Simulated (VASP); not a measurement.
Here is a VASP 6.6.1 calculation.

File INCAR:

```
PREC = Accurate ; ENCUT = 600
EDIFF = 1E-6 ; ISMEAR = 0
SIGMA = 0.01 ; LREAL = False
LASPH = True ; NELM = 120
ALGO = Normal ; ISIF = 2
LWAVE = False ; LCHARG = False
NBANDS = 35 ; GGA_COMPAT = False
```

File KPOINTS:

```
regular mesh
0
Gamma
  6 6 3
```

The input POSCAR:

```
MgZn2O3
1.0
    3.0525990000      0.0000000000      0.0000000000
   -1.5263000000      2.6436280000      0.0000000000
    0.0000000000      0.0000000000      7.4520430000
Mg Zn O
1 2 3
Direct
    0.0000000000      0.0000000000      0.0000000000
    0.3333330000      0.6666670000      0.6684160000
    0.6666670000      0.3333330000      0.3315840000
    0.3333330000      0.6666670000      0.1607000000
    0.6666670000      0.3333330000      0.8393000000
    0.0000000000      0.0000000000      0.5000000000
```

Potentials or basis: VASP PAW LDA potentials, release 64 (Mg_sv, Zn, O).

Run with:

```console
$ cat potpaw_LDA.64/Mg_sv/POTCAR potpaw_LDA.64/Zn/POTCAR potpaw_LDA.64/O/POTCAR > POTCAR
$ mpirun -np 1 vasp_std > vasp.out
```

Estimate the pressure.

-13.0 GPa.

Predict the band gap on the k mesh.

1.67 eV, direct.

What does it give for the largest force?

0.187 eV/Å.

Stress tensor (GPa, compression positive):
```
-12.87   0.00   0.00
  0.00 -12.87   0.00
  0.00   0.00 -13.13
```

Caveat: the cutoff is under 1.25 times the usual one of these potentials, so pressure, stress and relaxed cells hold a basis-set (Pulay) error. Expect the measured gap to be larger: semilocal functionals such as LDA lack the derivative discontinuity.

Refining the calculation:

A setting needs another look in the VASP run above. ENCUT = 600 eV leaves little margin over the default cutoff (ENMAX) of the Mg_sv potential. An incomplete basis shows most in the stress, where it acts as a false pressure (Pulay stress), and so also in a relaxed cell. The usual choice for stresses is about 1.3 times the largest ENMAX.

The run was repeated with this line in the INCAR, all else as before:

```
ENCUT = 650
```

|  | first run | second run |
| --- | --- | --- |
| pressure (GPa) | -12.96 | -13.11 |
| gap on the k mesh (eV) | 1.67 | 1.67 |
| largest force on an atom (eV/Å) | 0.187 | 0.184 |

Here the values hardly move, which could only be known by checking.

Both runs used VASP 6.6.1, the later one in a build with local bug fixes that don't change this comparison. The second took 48 s on one core of an Intel Xeon Platinum 8375C, on a shared host.
